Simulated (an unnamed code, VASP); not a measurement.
# NaTb: VASP beside the unnamed code

One calculation is typed for both programs; each brings its own data sets and cutoff. How far apart do they land? The cell is invented: As first built, before any earlier steps moved the atoms: it takes the TbTl structure with some of its atoms replaced by other elements, volume scaled by an estimate. It may not be a known or stable phase. The cell is taken from a series of runs on this material, whose earlier steps may have relaxed or scaled it; both programs get it as it stands.

Program: the unnamed code. Level of theory: plane waves, with VASP 6.6.1 beside it; single point at RPBE. Results are calculated unless marked as measured.

In doubt: a part-filled 4f shell, where there is one, can sit in one of many states, so energies may not be the lowest and differences between runs may mislead; derivatives with an open 4f shell can jump between states, which bears on forces and vibrations.

### Step 1. The starting structure

It takes space group Pm-3m (No. 221, cubic). Conventional cell: a = 4.182 Å, b = 4.182 Å, c = 4.182 Å, α = 90.00°, β = 90.00°, γ = 90.00°. Nearest to Tb lie 8 Na at 3.62 Å. Na has 8 Tb at 3.62 Å nearest. As first built, before any earlier steps moved the atoms: sites of the TbTl structure (space group 221) filled with other elements, volume scaled by an estimate. Farther neighbours are not listed.

### Step 2. The unnamed code: single point, RPBE

The unnamed code runs on its default PAW (the set named soft_2) files.

With cell and atoms fixed, the geometry can't cause a difference; cores, projectors, grids and the points listed under the comparison can.

Contents of input.yaml:

```yaml
crystal:
  lattice:
    - [4.182478, 0.0, 0.0]
    - [0.0, 4.182478, 0.0]
    - [0.0, 0.0, 4.182478]
  atoms:
    - { symbol: Tb, position: [0.0, 0.0, 0.0], spin: 6.0 }
    - { symbol: Na, position: [0.5, 0.5, 0.5] }
hamiltonian:
  xc: rpbe
  pseudopotentials: { kind: paw }
magnetization:
  spin_polarized: true
kpoints:
  mp_grid: { grid: [6, 6, 6] }
scf:
  occupations: { method: fermi_dirac, width: 0.05 }
  n_extra_bands: 4
output:
  forces: true
  stress: true
  eigenvalues: true
```

Run with:

```
> dft run input.yaml --threads 4 --pin off --max-ram 9216MiB --backend cpu --events-out ev --progress --plain --runs-dir out
```

Numbers of over 12 decimals in the logs are rounded to 6 here.

Log:

```text
Warning: the band count 18 (scf.n_extra_bands) hosts the net moment |M| = 6.0000 μB (N_el = 28) but caps the reachable moment at 2·n_bands − N_el = 8.0000 μB, below the 21 bands that the automatic rule leaves for it — a moment growing past the seed, or the majority channel's smearing tail, pins there with fewer empty majority states than that count leaves; raise or omit scf.n_extra_bands unless the cap is intended
Warning: where this run starts from atoms, the 4f shell of Tb (site 0, from 0) starts with a moment of 5.55 μB, by Hund's first rule and in the place of the 6.00 μB that the deck gives it, the electrons of either spin spread evenly over its orbitals. The first iterations hold it so, then one of them chooses the order of the orbitals in the run's own bands; that SCF has its whole band count from the start. To start from spheres of the given moment, with no order chosen, type scf.initial_density.shell_occupations: []
scf.n_extra_bands = 4 over 14 filled bands (N_el = 28.0): the run solves 18 bands
Engine: dft, aarch64-unknown-linux-gnu
Pseudopotentials: kind: paw
Pseudopotential: Tb, paw, valence charge 19, recommended cutoff 420 eV (normal), Tb.paw
Pseudopotential: Na, paw, valence charge 9, recommended cutoff 420 eV (normal), Na.paw
Functional definition: RPBE
  parameter kappa = 0.804
  parameter beta = 0.066725
  exchange = rpbe_x(kappa = kappa, mu = beta*pi^2/3)
  correlation = pbe_c(beta = beta)
Crystal: 2 atoms, lattice volume = 73.165 Å³
Basis set: ecut = 420 eV, 1365 PW (Γ), exchange–correlation on 60×60×60 points (8 copies of the dense FFT grid, shifted against one another)
Bands: 18, of which v1, the nominal top of the filled ones, is band 14 counted from 1 (13 counted from 0)
Symmetry: 48 space group operations
Space group: Pm-3m (ITA 221), of the structure as read, at distance tolerance 4.2e-5 Å
Magnetic group: BNS 221.92 (UNI 1594), of the structure as read, at distance tolerance 4.2e-5 Å
k-points: 20 of 216
Non-local potential: Tb, projectors of the file, l = 0: 3, l = 1: 2, l = 2: 2, l = 3: 3
Non-local potential: Na, projectors of the file, l = 0: 3, l = 1: 2, l = 2: 1
PAW form: soft (Blöchl's): semilocal exchange-correlation on the pseudo side does not see the compensation charge
PAW frozen core: Tb, regenerated for the run's functional, and the local potential with it (the file was generated under x = pbe(κ = 0.804, μ = 0.219515), c = pbe(β = 0.066725))
PAW frozen core: Na, regenerated for the run's functional, and the local potential with it (the file was generated under x = pbe(κ = 0.804, μ = 0.219515), c = pbe(β = 0.066725))
PAW one-centre angular grid: Tb, 590 points (default); XC on 64 Gauss nodes
PAW one-centre angular grid: Na, 110 points (default); XC on 64 Gauss nodes
Initial density: superposition of atomic densities (chi_scale 0.1, normalization cell)
Initial wavefunctions: pseudopotential atomic-orbital guess
Functional: x = rpbe, c = pbe(β = 0.066725)
SCF iter   1: F=—  HF=-11443.300288 eV  |F-HF|=—  |Δ(HF+E_count)|=         —  Δρ=1.30e-2 (↑7.16e-3 ↓1.30e-2)  dr2=1.52e-1  dr2_m=5.70e-2  M=5.786 μB ∫|m|=5.786 μB  β_m=0.30  ethr=3.10e-3  ⟨swp⟩=4.8  Hψ=2913  notcnv=0
preconditioner: auto → Kerker (q_TF=auto, 2.325 Å⁻¹)  [metal: Δε(μ)=0.017 eV  Ē_g=3.069 eV  σ=0.050 eV  W_gap=0.09  n_scr=18 (ndim 8)  ℏωp=15.0 eV  f_vac=0.000  D(μ)=9.67/eV (n_scr^D=146)]
spin=Collinear: Kerker preconditioning applied to the charge; magnetization (m = ρ↑ − ρ↓) channel mixes plain (no charge-response kernel on spin).
SCF iter   2: F=—  HF=-11443.280506 eV  |F-HF|=—  |Δ(HF+E_count)|=   1.98e-2  Δρ=1.07e-2 (↑5.46e-3 ↓1.07e-2)  dr2=1.20e-1  dr2_m=3.50e-2  M=5.820 μB ∫|m|=5.820 μB  β_m=0.61  ethr=5.42e-4  ⟨swp⟩=1.0  Hψ=1040  notcnv=0
SCF iter   3: F=—  HF=-11443.057787 eV  |F-HF|=—  |Δ(HF+E_count)|=   2.23e-1  Δρ=1.85e-3 (↑1.85e-3 ↓1.74e-3)  dr2=8.24e-3  dr2_m=8.16e-4  M=5.999 μB ∫|m|=5.999 μB  β_m=0.61  ethr=4.29e-4  ⟨swp⟩=2.3  Hψ=1293  notcnv=0
SCF iter   4: F=—  HF=-11443.066141 eV  |F-HF|=—  |Δ(HF+E_count)|=         —  Δρ=1.39e-2 (↑1.13e-3 ↓1.39e-2)  dr2=2.12e-2  dr2_m=3.41e-2  M=6.087 μB ∫|m|=6.087 μB  β_m=0.61  ethr=2.94e-5  ⟨swp⟩=2.2  Hψ=1260  notcnv=0
Mixer restart at iter 4: flushing history
SCF iter   5: F=—  HF=-11443.228544 eV  |F-HF|=—  |Δ(HF+E_count)|=         —  Δρ=1.59e-2 (↑5.70e-4 ↓1.59e-2)  dr2=1.40e-1  dr2_m=4.32e-2  M=6.022 μB ∫|m|=6.022 μB  β_m=0.61  ethr=2.94e-5  ⟨swp⟩=2.0  Hψ=1340  notcnv=0
Mixer restart at iter 5: flushing history
SCF iter   6: F=—  HF=-11443.289198 eV  |F-HF|=—  |Δ(HF+E_count)|=         —  Δρ=5.70e-3 (↑4.87e-3 ↓5.70e-3)  dr2=4.41e-2  dr2_m=2.39e-3  M=6.127 μB ∫|m|=6.127 μB  β_m=0.61  ethr=2.94e-5  ⟨swp⟩=4.5  Hψ=2303  notcnv=0  defer=8
Mixer restart at iter 6: flushing history
[...]
SCF iter  13: F=—  HF=-11443.313482 eV  |F-HF|=—  |Δ(HF+E_count)|=   3.25e-5  Δρ=3.23e-5 (↑2.98e-5 ↓3.23e-5)  dr2=1.05e-6  dr2_m=3.56e-7  M=6.300 μB ∫|m|=6.300 μB  β_m=0.99  ethr=2.37e-8  ⟨swp⟩=2.2  Hψ=7550  notcnv=0
[...]
SCF iter  33: F=—  HF=-11443.313560 eV  |F-HF|=—  |Δ(HF+E_count)|=   5.50e-6  Δρ=8.52e-5 (↑1.07e-5 ↓8.52e-5)  dr2=1.15e-6  dr2_m=1.22e-6  M=6.300 μB ∫|m|=6.300 μB  β_m=0.50  ethr=1.69e-10  ⟨swp⟩=4.2  Hψ=12520  notcnv=0  recentre
SCF iter  34: F=—  HF=-11443.313525 eV  |F-HF|=—  |Δ(HF+E_count)|=   3.52e-5  Δρ=1.75e-4 (↑7.65e-6 ↓1.75e-4)  dr2=5.02e-6  dr2_m=5.14e-6  M=6.300 μB ∫|m|=6.300 μB  β_m=0.50  ethr=1.69e-10  ⟨swp⟩=4.2  Hψ=12578  notcnv=0
SCF iter  35: F=—  HF=-11443.313558 eV  |F-HF|=—  |Δ(HF+E_count)|=   3.30e-5  Δρ=7.10e-5 (↑6.60e-6 ↓7.10e-5)  dr2=7.44e-7  dr2_m=8.79e-7  M=6.300 μB ∫|m|=6.300 μB  β_m=0.11  ethr=1.69e-10  ⟨swp⟩=4.7  Hψ=13002  notcnv=0
SCF iter  36: F=—  HF=-11443.313551 eV  |F-HF|=—  |Δ(HF+E_count)|=   6.78e-6  Δρ=1.22e-4 (↑2.18e-5 ↓1.22e-4)  dr2=2.59e-6  dr2_m=2.57e-6  M=6.297 μB ∫|m|=6.297 μB  ethr=1.69e-10  ⟨swp⟩=2.8  Hψ=20956  notcnv=0
Mixer restart at iter 36: flushing history
iteration 36: the SCF's residuals had fallen too slowly under its mixing. It goes on by minimising its free energy, and can end on another state than longer mixing would; under `scf.algorithm: density_mixing` no SCF does so, but by `scf.convergence.dm_fallback`
SCF iter  37: F=—  HF=-11443.313582 eV  |F-HF|=—  |Δ(HF+E_count)|=   3.03e-5  Δρ=3.16e-5 (↑1.79e-5 ↓3.16e-5)  dr2=5.71e-7  dr2_m=1.65e-7  M=6.298 μB ∫|m|=6.298 μB  ethr=1.69e-10  ⟨swp⟩=2.1  Hψ=32654  notcnv=0
SCF iter  38: F=—  HF=-11443.313582 eV  |F-HF|=—  |Δ(HF+E_count)|=   6.82e-7  Δρ=9.87e-6 (↑4.38e-6 ↓9.87e-6)  dr2=2.89e-8  dr2_m=2.21e-8  M=6.300 μB ∫|m|=6.300 μB  ethr=1.69e-10  ⟨swp⟩=3.1  Hψ=18745  notcnv=0
SCF iter  39: F=—  HF=-11443.313583 eV  |F-HF|=—  |Δ(HF+E_count)|=   4.97e-7  Δρ=1.18e-5 (↑3.15e-6 ↓1.18e-5)  dr2=9.31e-8  dr2_m=1.87e-8  M=6.300 μB ∫|m|=6.300 μB  ethr=1.03e-10  ⟨swp⟩=2.8  Hψ=17708  notcnv=0
SCF iter  40: F=-11443.313583 eV  HF=-11443.313583 eV  |F-HF|=2.46e-9  |Δ(HF+E_count)|=   2.22e-8  Δρ=2.23e-6 (↑4.68e-7 ↓2.23e-6)  dr2=2.62e-9  dr2_m=1.04e-9  M=6.300 μB ∫|m|=6.300 μB  ethr=1.03e-10  ⟨swp⟩=2.3  Hψ=13979  notcnv=0
SCF iter  41: F=-11443.313583 eV  HF=-11443.313583 eV  |F-HF|=2.46e-9  |Δ(HF+E_count)|=    0.00e0  Δρ=2.23e-6 (↑4.70e-7 ↓2.23e-6)  dr2=2.62e-9  dr2_m=1.04e-9  M=6.300 μB ∫|m|=6.300 μB  ethr=9.35e-12  ⟨swp⟩=2.1  Hψ=14134  notcnv=0
SCF 2 converged in 41 iterations: F = -11443.313583 eV  dr2 = 2.62e-9
WARN: the highest band holds 9.996e-1 of 1 at k-index 111 (spin ↑), k = (-0.5000, -0.5000, -0.5000), over the threshold 1e-3 (by scf.eigensolver.empty_state_threshold) — raise scf.n_extra_bands (try 22 bands in all)
SCF converged after 41 iterations
Stability not told: the SCF's own minimisation came to no verdict on its close, and a probe of this close did not settle it; the lowest value that the minimisation read is 1.2e-2 (residual 5.6e-3): no lower mode is shown, and none is ruled out
Magnetization: 6.3001 μB (17.1500 up, 10.8500 down)
Absolute magnetization: 6.3002 μB (∫|ρ↑−ρ↓|, with the PAW one-centre terms)
Spin contamination: 0.0194 ħ² per cell (⟨S²⟩ above its minimum at these occupations)
Per-site moments (μB) at R_I (Å): [(5.887797, 1.494130), (0.064518, 1.494130)]
Free energy (F): -11443.313583 eV
Harris-Foulkes:  -11443.313583 eV  (|F-HF|=2.46e-9)
Internal energy: -11443.257325 eV  (E = F + TS)
E sigma→0 (E₀):  -11443.285454 eV
Entropy (-TS):   -0.056258 eV (-28.129 meV/atom)
Fermi energy:    6.385658 eV
--- Per-component energies (eV) ---
  E_band       = -325.637863
  E_kinetic    = 463.652734
  E_local      = -4691.529080  (includes V_loc(G=0)·N_el)
  E_nonlocal   = 796.269643
  E_hartree    = 1844.581990
  E_xc         = -223.606245
  E_vxc        = -248.062586  (∫ρ·V_xc dr)
  E_paw        = -7001.526737  (= ΣΔE_a)
  E_vpaw       = -335.135941  (= ΣTr[D̂ρ^β])
  E_aug_tail   = -0.000038  (compensation charges beyond the density's cutoff)
  E_ewald      = -2630.935946
  E_core_change = -0.163647  (= ΣΔE_core)
  E_smearing   = -0.056258  (= −TS)
  E_closure    = 0.000000  (closes the sum)
  Σ components = -11443.313583   (vs F -11443.313583, Δ=0.00e0)
--- Forces (eV/Å), atoms counted from 1 ---
  atom   1  Tb     0.00000000     0.00000000     0.00000000
  atom   2  Na     0.00000000     0.00000000     0.00000000
  max |Σ_I F_I| component: 0.00e0 eV/Å
--- Stress (GPa, compression-positive) ---
        0.423772      -0.000000      -0.000000
       -0.000000       0.606244       0.054085
        0.000000       0.054066       0.464681
  P = ⅓ Tr σ = 0.4982 GPa (4.982 kbar)
--- Band table (eV; the first three rows and the last of 224) ---
  k-point 0 ↑: bands = [... 10 lower, 2.2663, 2.3519, 2.3863, 2.4496, 2.7694, 3.3310, 6.0681, 6.2025]
  k-point 1 ↑: bands = [... 10 lower, 2.3413, 2.3555, 2.3859, 2.4508, 2.7664, 3.3330, 6.1144, 6.2774]
  k-point 2 ↑: bands = [... 10 lower, 2.3407, 2.3851, 2.4538, 2.7606, 3.1316, 3.3376, 5.7158, 6.4961]
  k-point 111 ↓: bands = [... 10 lower, 6.4594, 6.4858, 6.5167, 6.7176, 6.7439, 7.1310, 7.1449, 7.2821]
```

Elapsed: 62 s, on 4 threads of Arm Neoverse V2, shared host; peak memory 0.91 GiB.

The run ends at a pressure of 0.50 GPa.

### Correction: LASPH was left off

This part doesn't show the input or log of the run discussed here.

The input of VASP's cell relaxation of NaTb at RPBE with 36.33 Å³ of cell an atom doesn't set LASPH, which is off by default. Inside the PAW spheres, exchange and correlation then miss part of what the density's non-spherical shape contributes. That usually matters most for d and f shells, such as those of Tb, and VASP doesn't warn of it.

The rerun turns LASPH on. Its thresholds are tighter too, and the first input is also run with tightened thresholds, to tell their effect from the setting's. Changes to INCAR:

```diff
-EDIFF = 1E-06
+EDIFF = 1E-08
-NELM = 100
+NELM = 300
-NSW = 60
+NSW = 200
-EDIFFG = -0.01
+EDIFFG = -0.0035
+KPAR = 2
+LASPH = .TRUE.
```

KPAR shares the k points among the ranks. The runs of the test:

| run | LASPH | lattice constant a (Å) |
| --- | --- | --- |
| first run | off | 4.182 |
| tighter thresholds | off | 4.181 |
| rerun | on | 4.197 |

The first run was on 1 MPI rank of Intel Xeon 6975P-C (Granite Rapids), shared host. The new runs used another build of VASP 6.6.1, on 2 MPI ranks of AMD EPYC (Zen 3) in a virtual machine, shared host.

The lattice constant a goes from 4.182 to 4.197 Å (+0.3 %). An open f shell has many self-consistent states close together, and a small change of settings can tip a run from one into another. So part of these changes can be a change of state, and no run here is shown to hold the lowest.

[end of part 1 of 2]

[Lines on the potential files, build, host, timing and source positions are cut from VASP's logs without a mark.]

[Logs are printed without paths, hosts, clocks, repeated set-up lines and the standing remarks that a program may print on its own settings, such as how far it seeks lower states.]

[Hosts, paths, dates, database ids (printed as entryN), source tags and the programs' standing remarks are cut or masked in the printed files.]
